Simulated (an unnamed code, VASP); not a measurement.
## TbMg in two plane-wave programs

Aim: how closely do two programs agree when they are given the same cell, functional and k mesh? The cell is taken from a series of runs on this material, whose earlier steps may have relaxed, scaled, displaced or heated it; both programs get it as it stands.

Program: the unnamed code. Level of theory: plane waves, with VASP 6.6.1 beside it; PBEsol. Results are calculated unless marked as measured.

## Step 1: Set-up

The structure is cubic, space group Pm-3m (No. 221). Conventional cell: a = 3.734 Å, b = 3.734 Å, c = 3.734 Å, α = 90.00°, β = 90.00°, γ = 90.00°. Nearest to Tb lie 8 Mg at 3.23 Å. Mg has 8 Tb at 3.23 Å nearest. Farther neighbours are not listed.

## Step 2: VASP: zone-centre phonons, PBEsol

Second derivatives magnify differences that forces hide, and they need a tight electronic threshold.

Lines of VASP's logs that name or quote its potential files are left out.

The input, INCAR:

```
SYSTEM = TbMg
PREC = Accurate
ENCUT = 600
EDIFF = 1E-08
NELM = 200
ISMEAR = 1
SIGMA = 0.15
LREAL = .FALSE.
ALGO = Normal
GGA = PS
NBANDS = 16
LASPH = .TRUE.
LORBIT = 11
LWAVE = .FALSE.
LCHARG = .FALSE.
ISIF = 2
IBRION = 8
GGA_COMPAT = .FALSE.
LMAXMIX = 6
KPAR = 2
```

The input, POSCAR:

```
TbMg
1.0
    3.7336067437      0.0000000000      0.0000000000
    0.0000000000      3.7336067437      0.0000000000
    0.0000000000      0.0000000000      3.7336067437
Tb Mg
1 1
Direct
    0.5000000000      0.5000000000      0.5000000000
    0.0000000000      0.0000000000      0.0000000000
```

The input, KPOINTS:

```
Automatic mesh
0
Gamma
12 12 12
0 0 0
```

PAW data sets: Tb and Mg (PBE family, release 64).

The run is started by

```console
$ mpirun -np 2 vasp_std
```

Numbers of over 12 decimals in the logs are rounded to 6 here.

The log of the run:

```text
[banner, memory and clock lines left out]
running    2 mpi-ranks, on    1 nodes
 distrk:  each k-point on    1 cores,    2 groups
 distr:  one band on    1 cores,    1 groups

 POSCAR found type information on POSCAR TbMg
 POSCAR found :  2 types and       2 ions
|                                                                             |
|               ----> ADVICE to this user running VASP <----                  |
|                                                                             |
|     You enforced a specific xc type in the INCAR file but a different       |
|     [... a line on the potential file left out ...]
|     I HOPE YOU KNOW WHAT YOU ARE DOING!                                     |
|                                                                             |

 LDA part: xc-table for (Slater+PW92), standard interpolation
 POSCAR, INCAR and KPOINTS ok, starting setup
 FFT: planning ... GRIDC
 FFT: planning ... GRID_SOFT
 FFT: planning ... GRID
 WAVECAR not read
 entering main loop
       N       E                     dE             d eps       ncg     rms          rms(c)
DAV:   1     0.131449674615E+03    0.13145E+03   -0.86166E+03  3152   0.619E+03
DAV:   2     0.150024562160E+02   -0.11645E+03   -0.11128E+03  3680   0.323E+02
DAV:   3    -0.394079078123E+01   -0.18943E+02   -0.18597E+02  4016   0.120E+02
DAV:   4    -0.617499473875E+01   -0.22342E+01   -0.21293E+01  5136   0.338E+01
DAV:   5    -0.634396590293E+01   -0.16897E+00   -0.16175E+00  3984   0.106E+01    0.219E+01
DAV:   6    -0.649314970593E+01   -0.14918E+00   -0.59127E-01  4832   0.182E+01    0.113E+01
DAV:   7    -0.110728277035E+02   -0.45797E+01   -0.43270E+01  4000   0.923E+01    0.462E+01
DAV:   8    -0.631633070739E+01    0.47565E+01   -0.13379E+01  3376   0.100E+02    0.297E+00
DAV:   9    -0.634923795539E+01   -0.32907E-01   -0.43293E-01  5032   0.516E+00    0.223E+00
DAV:  10    -0.634760526566E+01    0.16327E-02   -0.19275E-02  4952   0.167E+00    0.129E+00
DAV:  11    -0.634966195262E+01   -0.20567E-02   -0.20156E-02  4824   0.166E+00    0.111E+00
DAV:  12    -0.634617621085E+01    0.34857E-02   -0.10835E-02  4928   0.117E+00    0.622E-01
DAV:  13    -0.634626733890E+01   -0.91128E-04   -0.62074E-04  4104   0.276E-01    0.223E-01
DAV:  14    -0.634627427508E+01   -0.69362E-05   -0.51012E-05  5136   0.742E-02    0.146E-01
DAV:  15    -0.634627508876E+01   -0.81368E-06   -0.13503E-06  4440   0.922E-03    0.142E-01
DAV:  16    -0.634627800365E+01   -0.29149E-05   -0.62052E-06  3968   0.338E-02    0.770E-02
DAV:  17    -0.634627641341E+01    0.15902E-05   -0.41953E-06  3968   0.249E-02    0.246E-02
DAV:  18    -0.634627643580E+01   -0.22389E-07   -0.24141E-07  4760   0.380E-03    0.215E-02
DAV:  19    -0.634627646750E+01   -0.31705E-07   -0.39841E-08  3416   0.356E-03    0.132E-02
DAV:  20    -0.634627652518E+01   -0.57676E-07   -0.18124E-08  2816   0.296E-03    0.612E-03
DAV:  21    -0.634627652752E+01   -0.23433E-08   -0.33958E-09  2208   0.146E-03
   1 F= -.63462765E+01 E0= -.62975525E+01  d E =-.146172E+00
 Linear response reoptimize wavefunctions to high precision
DAV:   1    -0.634627653120E+01   -0.36803E-08   -0.62845E-09  4016   0.931E-04
DAV:   2    -0.634627653123E+01   -0.29104E-10   -0.25440E-10  2136   0.239E-04
 Linear response DOF=           2
 Linear response progress:
  Degree of freedom:   1/  2
       N       E                     dE             d eps       ncg     rms          rms(c)
RMM:   1    -0.535603839787E+00   -0.53560E+00    0.75125E-02 10261   0.658E+01
RMM:   2    -0.605486640479E+00   -0.69883E-01   -0.28591E-01 12131   0.407E+00    0.143E-01
RMM:   3    -0.608304847255E+00   -0.28182E-02   -0.34380E-02 14629   0.110E+00    0.795E-02
RMM:   4    -0.608635366631E+00   -0.33052E-03   -0.13081E-02 15493   0.516E-01    0.163E-01
RMM:   5    -0.608855252812E+00   -0.21989E-03   -0.47855E-03 15113   0.292E-01    0.999E-02
RMM:   6    -0.608948978291E+00   -0.93725E-04   -0.19287E-03 16427   0.178E-01    0.524E-02
RMM:   7    -0.609012493303E+00   -0.63515E-04   -0.85282E-04 13695   0.188E-01    0.980E-02
RMM:   8    -0.609072002750E+00   -0.59509E-04   -0.41670E-04 13648   0.150E-01    0.302E-02
RMM:   9    -0.609158809041E+00   -0.86806E-04   -0.23255E-04 16164   0.698E-02    0.934E-03
RMM:  10    -0.609225949210E+00   -0.67140E-04   -0.11383E-04 16585   0.485E-02    0.477E-03
RMM:  11    -0.609247235286E+00   -0.21286E-04   -0.62311E-05 17609   0.338E-02    0.481E-03
RMM:  12    -0.609263500720E+00   -0.16265E-04   -0.34700E-05 17564   0.255E-02    0.540E-03
RMM:  13    -0.609259584571E+00    0.39161E-05   -0.19868E-05 16607   0.203E-02    0.828E-03
RMM:  14    -0.609328549416E+00   -0.68965E-04   -0.12568E-05 15500   0.169E-02    0.125E-03
RMM:  15    -0.609337918191E+00   -0.93688E-05   -0.73654E-06 17252   0.124E-02    0.172E-03
RMM:  16    -0.609338490586E+00   -0.57239E-06   -0.46670E-06 17817   0.988E-03    0.148E-03
RMM:  17    -0.609334958867E+00    0.35317E-05   -0.35040E-06 16495   0.810E-03    0.173E-03
RMM:  18    -0.609351525862E+00   -0.16567E-04   -0.23176E-06 16109   0.685E-03    0.138E-03
RMM:  19    -0.609352790418E+00   -0.12646E-05   -0.21203E-06 17255   0.561E-03    0.126E-03
RMM:  20    -0.609353049591E+00   -0.25917E-06   -0.12619E-06 18181   0.473E-03    0.115E-03
RMM:  21    -0.609351446253E+00    0.16033E-05   -0.13272E-06 16635   0.407E-03    0.933E-04
RMM:  22    -0.609355571228E+00   -0.41250E-05   -0.78066E-07 16382   0.342E-03    0.109E-03
 first order change of Fermi-energy   0.29514E-03
 force on displaced ion       1 direction 1 :  -3.749   0.000   0.000
 Linear response progress:
  Degree of freedom:   2/  2
       N       E                     dE             d eps       ncg     rms          rms(c)
RMM:   1    -0.232931879329E-02   -0.23293E-02   -0.29116E-03 12488   0.199E+00
RMM:   2    -0.230953459987E-02    0.19784E-04   -0.38690E-04 11569   0.248E-01    0.494E-02
RMM:   3    -0.230783384198E-02    0.17008E-05   -0.16697E-04 12838   0.990E-02    0.253E-02
RMM:   4    -0.236990805597E-02   -0.62074E-04   -0.74275E-05 12694   0.137E-01    0.139E-01
RMM:   5    -0.233037534961E-02    0.39533E-04   -0.38345E-05 11971   0.115E-01    0.189E-02
RMM:   6    -0.234306278447E-02   -0.12687E-04   -0.20331E-05 13045   0.389E-02    0.563E-02
RMM:   7    -0.234325419317E-02   -0.19141E-06   -0.65979E-06 12928   0.380E-02    0.174E-02
RMM:   8    -0.235577476166E-02   -0.12521E-04   -0.58060E-06 14584   0.152E-02    0.388E-03
RMM:   9    -0.235661857251E-02   -0.84381E-06   -0.30742E-06 16176   0.736E-03    0.252E-03
RMM:  10    -0.235656348952E-02    0.55083E-07   -0.10451E-06 16493   0.488E-03    0.178E-03
RMM:  11    -0.235733046295E-02   -0.76697E-06   -0.51686E-07 15758   0.355E-03    0.511E-04
RMM:  12    -0.235737387255E-02   -0.43410E-07   -0.27595E-07 17187   0.235E-03    0.457E-04
RMM:  13    -0.235743318947E-02   -0.59317E-07   -0.12236E-07 16670   0.178E-03    0.373E-04
RMM:  14    -0.235732690347E-02    0.10629E-06   -0.72102E-08 17406   0.125E-03    0.740E-04
RMM:  15    -0.235752413142E-02   -0.19723E-06   -0.31672E-08 16530   0.958E-04    0.298E-04
RMM:  16    -0.235753075099E-02   -0.66196E-08   -0.19394E-08 17014   0.637E-04    0.320E-04
 first order change of Fermi-energy  -0.17790E-02
 force on displaced ion       2 direction 1 :  -3.787  -0.000  -0.000
 Linear response finished
```

From OUTCAR (step 2):

```text
ion  position               nearest neighbor table
   1  0.500  0.500  0.500-   2 3.23   2 3.23   2 3.23   2 3.23   2 3.23   2 3.23   2 3.23   2 3.23

  LATTYP: Found a simple cubic cell.
 ALAT       =     3.7336067437

 Subroutine GETGRP returns: Found 48 space group operations
 (whereof 48 operations were pure point group operations)

The static configuration has the point symmetry O_h .

 Found     84 irreducible k-points:

   k-points           NKPTS =     84   k-points in BZ     NKDIM =     84   number of bands    NBANDS=     16

   dimension x,y,z NGX =    30 NGY =   30 NGZ =   30
   dimension x,y,z NGXF=    60 NGYF=   60 NGZF=   60

   ENCUT  =  600.0 eV  44.10 Ry    6.64 a.u.   7.46  7.46  7.46*2*pi/ulx,y,z

   NELECT =      21.0000    total number of electrons

 k-points in reciprocal lattice and weights: Automatic mesh
   0.00000000  0.00000000  0.00000000       0.001
   0.08333333  0.00000000  0.00000000       0.003
   0.16666667  0.00000000  0.00000000       0.003
   0.25000000  0.00000000  0.00000000       0.003
   0.33333333  0.00000000  0.00000000       0.003
   0.41666667  0.00000000  0.00000000       0.003
   0.50000000  0.00000000  0.00000000       0.002
   0.08333333  0.08333333  0.00000000       0.007
   0.16666667  0.08333333  0.00000000       0.014
[...]
0.50000000  0.50000000  0.41666667       0.003
   0.50000000  0.50000000  0.50000000       0.001

 average (electrostatic) potential at core
       1 -40.0585       2 -38.0598

  Total        0.4570858      0.4570858      0.4570858      0.0000000      0.0000000      0.0000000
  in kB       14.0709246     14.0709246     14.0709246      0.0000000      0.0000000      0.0000000
  external PRESSURE =      14.0709246 kB  Pullay stress =       0.0000000 kB

  energy-cutoff  :      600.00
  volume of cell :       52.05
      direct lattice vectors                 reciprocal lattice vectors
     3.733606744  0.000000000  0.000000000     0.267837528  0.000000000  0.000000000
     0.000000000  3.733606744  0.000000000     0.000000000  0.267837528  0.000000000
     0.000000000  0.000000000  3.733606744     0.000000000  0.000000000  0.267837528

 POSITION                                       TOTAL-FORCE (eV/Angst)
 -----------------------------------------------------------------------------------
      1.86680      1.86680      1.86680         0.000000      0.000000      0.000000
      0.00000      0.00000      0.00000         0.000000      0.000000      0.000000
 -----------------------------------------------------------------------------------
    total drift:                                0.000000      0.000000      0.000000

 Eigenvectors and eigenvalues of the dynamical matrix
 ----------------------------------------------------

   1 f  =    6.621736 THz    41.605592 2PiTHz  220.877326 cm-1    27.385286 meV
             X         Y         Z           dx          dy          dz
      1.866803  1.866803  1.866803     0.362632    0.000000   -0.000000
      0.000000  0.000000  0.000000    -0.931932   -0.000000    0.000000

   2 f  =    6.621736 THz    41.605592 2PiTHz  220.877326 cm-1    27.385286 meV
             X         Y         Z           dx          dy          dz
      1.866803  1.866803  1.866803     0.000000    0.362632    0.000000
      0.000000  0.000000  0.000000     0.000000   -0.931932    0.000000

   3 f  =    6.621736 THz    41.605592 2PiTHz  220.877326 cm-1    27.385286 meV
             X         Y         Z           dx          dy          dz
      1.866803  1.866803  1.866803    -0.000000    0.000000   -0.362632
      0.000000  0.000000  0.000000    -0.000000    0.000000    0.931932

   4 f/i=    0.011201 THz     0.070379 2PiTHz    0.373631 cm-1     0.046324 meV
             X         Y         Z           dx          dy          dz
      1.866803  1.866803  1.866803     0.886441   -0.287611   -0.000000
      0.000000  0.000000  0.000000     0.344931   -0.111915    0.000000

   5 f/i=    0.011201 THz     0.070379 2PiTHz    0.373631 cm-1     0.046324 meV
             X         Y         Z           dx          dy          dz
      1.866803  1.866803  1.866803     0.000000   -0.000000    0.931932
      0.000000  0.000000  0.000000     0.000000    0.000000    0.362632

   6 f/i=    0.011201 THz     0.070379 2PiTHz    0.373631 cm-1     0.046324 meV
             X         Y         Z           dx          dy          dz
      1.866803  1.866803  1.866803    -0.287611   -0.886441   -0.000000
      0.000000  0.000000  0.000000    -0.111915   -0.344931    0.000000

 ELASTIC MODULI CONTR FROM IONIC RELAXATION (kBar)
 Direction    XX          YY          ZZ          XY          YZ          ZX
 --------------------------------------------------------------------------------
 XX           0.0000      0.0000      0.0000      0.0000      0.0000      0.0000
 YY           0.0000      0.0000      0.0000      0.0000      0.0000      0.0000
 ZZ           0.0000      0.0000      0.0000      0.0000      0.0000      0.0000
 XY           0.0000      0.0000      0.0000      0.0000      0.0000      0.0000
 YZ           0.0000      0.0000      0.0000      0.0000      0.0000      0.0000
 ZX           0.0000      0.0000      0.0000      0.0000      0.0000      0.0000
 --------------------------------------------------------------------------------
```

This run has no spin polarisation, so a moment on Tb, if there is one, isn't seen. Its electron count is odd, so without a moment it is a metal by construction. Without U or exact exchange, f electrons of an open shell come out too delocalised.

## A check: unlike treatment of the 4f shell

The data set Tb of VASP's phonon run in step 2 treats the 4f electrons as valence electrons, while the unnamed code's file freezes them in the core, as in the trivalent ion. Those are two models of the element, so the comparison doesn't test the programs.

The rerun takes the data set Tb_3, which freezes the 4f shell too.

Before and after:

| run | data sets |
| --- | --- |
| first run | Tb, Mg |
| the same again | Tb, Mg |
| rerun | Tb_3, Mg |

The modes in cm⁻¹, with imaginary ones negative and each column sorted, so that a row need not be the same vibration throughout:

| no. | first run | the same again | rerun |
| --- | --- | --- | --- |
| 1 | -0.4 | -0.5 | 0.0 |
| 2 | -0.4 | -0.5 | 0.0 |
| 3 | -0.4 | -0.5 | 0.0 |
| 4 | 220.9 | 220.5 | 223.5 |
| 5 | 220.9 | 220.5 | 223.5 |
| 6 | 220.9 | 220.5 | 223.5 |

The first run was on 2 MPI ranks of Intel Xeon 6975P-C (Granite Rapids), shared host. The new runs used another build of VASP 6.6.1, on 2 MPI ranks of AMD EPYC (Zen 4) in a virtual machine, shared host.

Row by row, the first run and the rerun differ by at most 2.7 cm⁻¹. The rerun's values are the ones to compare with the unnamed code's.

(Part 1 of 2 ends here.)

[Lines on the potential files, build, host, timing and source positions are cut from VASP's logs without a mark.]

[Logs are printed without paths, hosts, clocks, repeated set-up lines and the standing remarks that a program may print on its own settings, such as how far it seeks lower states.]

[Hosts, paths, dates, database ids (printed as entryN), source tags and the programs' standing remarks are cut or masked in the printed files.]

[VASP runs that did not converge can be left out without a line of their own.]
